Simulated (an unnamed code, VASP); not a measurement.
**One calculation of Si5Ge, two programs**

File INCAR:

```
SYSTEM = Si5Ge
ALGO = Normal ; EDIFF = 1E-7
EDIFFG = -0.01 ; ENCUT = 600
GGA = PE ; IBRION = 2
ISIF = 3 ; ISMEAR = 0
LASPH = .True. ; LCHARG = .False.
LREAL = .False. ; LWAVE = .False.
NELM = 60 ; NSW = 100
PREC = Accurate ; SIGMA = 0.1
```

File KPOINTS:

```
k-points
0
Gamma
  12 12 8
  0 0 0
```

Contents of POSCAR:

```
Si5Ge
1.0
    4.5028541705      0.0000000000      0.0000000000
   -2.2514270853      3.8995861012      0.0000000000
    0.0000000000      0.0000000000      5.3479582991
Si Ge
5 1
Direct
    0.0000000000      0.0000000000      0.0000000000
    0.3333333333      0.6666666667      0.2352157007
    0.6666666667      0.3333333333      0.2352157007
    0.6666666667      0.3333333333      0.7647842993
    0.3333333333      0.6666666667      0.7647842993
    0.0000000000      0.0000000000      0.5000000000
```

Input for the unnamed code:

```yaml
crystal:
  lattice:
    - [4.5028541705, 0.0, 0.0]
    - [-2.2514270853, 3.8995861012, 0.0]
    - [0.0, 0.0, 5.3479582991]
  atoms:
    - { symbol: Si, position: [0.0, 0.0, 0.0] }
    - { symbol: Si, position: [0.3333333333, 0.6666666667, 0.2352157007] }
    - { symbol: Si, position: [0.6666666667, 0.3333333333, 0.2352157007] }
    - { symbol: Si, position: [0.6666666667, 0.3333333333, 0.7647842993] }
    - { symbol: Si, position: [0.3333333333, 0.6666666667, 0.7647842993] }
    - { symbol: Ge, position: [0.0, 0.0, 0.5] }
basis:
  ecutwfc: 420
kpoints:
  mp_grid: { grid: [12, 12, 8] }
hamiltonian:
  xc: pbe
scf:
  occupations: { method: gaussian, width: 0.1 }
output:
  forces: true
  stress: true
  eigenvalues: true
relax:
  adjacent_minimum: "off"
  f_tol: 0.01
  max_steps: 80
  cell: { stress_tol: 0.05 }
```

Alike in both runs: task relaxation of cell and atoms; functional PBE; k mesh 12 × 12 × 8; occupations gaussian, width 0.1 eV; no spin polarisation.

|  | VASP | unnamed code |
| --- | --- | --- |
| version | VASP 6.6.1 | unnamed code |
| potentials or method | VASP PAW PBE potentials, release 64 (Si, Ge_d), cutoff 600 eV | scalar-relativistic, plane waves, PAW |
| valence electrons in the cell | 34 | 34 |

|  | VASP | unnamed code | unnamed code less VASP |
| --- | --- | --- | --- |
| gap on the k mesh at the Fermi level, each at its own relaxed structure (eV) | none | none | - |
| relaxed volume (Å³/atom) | 15.58 | 15.59 | +0.009 |
| relaxed length of the cell vector where the two differ most in proportion (Å) | 5.398 | 5.393 | -0.0053 |

A gap of «none» marks a metal or a gap that the smearing closes.

Noted on VASP's run: too few bands were computed for a metal, which may touch its energy and stress.

Run times:

- unnamed code: 46 s of wall time on 1 thread of an Intel Xeon Platinum 8488C (Sapphire Rapids), started by `dft run input.yaml --threads 1 --pin off --max-ram 2560MiB --backend cpu --events-out ev --progress --plain --runs-dir out`.

Each run was timed once on a host shared with other jobs, which can slow it. The unnamed code's time covers its whole relaxation, of 6 steps. The unnamed code was a development build. These times show the scale of the cost.

A closer look at the VASP input:

There is a warning in the output of the VASP run above:

```
Your highest band is occupied at some k-points! Unless you are
performing a calculation for an insulator or semiconductor, without
unoccupied bands, you have included TOO FEW BANDS!! Please increase
the parameter NBANDS in file INCAR to ensure that the highest band
is unoccupied at all k-points. It is always recommended to include
a few unoccupied bands to accelerate the convergence of
molecular-dynamics runs (even for insulators or semiconductors),
since the presence of unoccupied bands improves wavefunction
prediction and helps to suppress 'band-crossings'.
```

With 21 bands the highest one wasn't always empty. A run without an empty band can't tell whether further states should be occupied, and if they should, its results are off.

So the calculation was run again with this line in the INCAR, all else as before:

```
NBANDS = 30
```

The warning no longer appears.

|  | first run | second run |
| --- | --- | --- |
| relaxed volume per atom (Å³) | 15.58 | 15.59 |
| relaxed length of the third cell vector (Å) | 5.398 | 5.395 |

Here the values hardly move, which could only be known by checking.

Both runs used VASP 6.6.1, the later one in a build with local bug fixes.
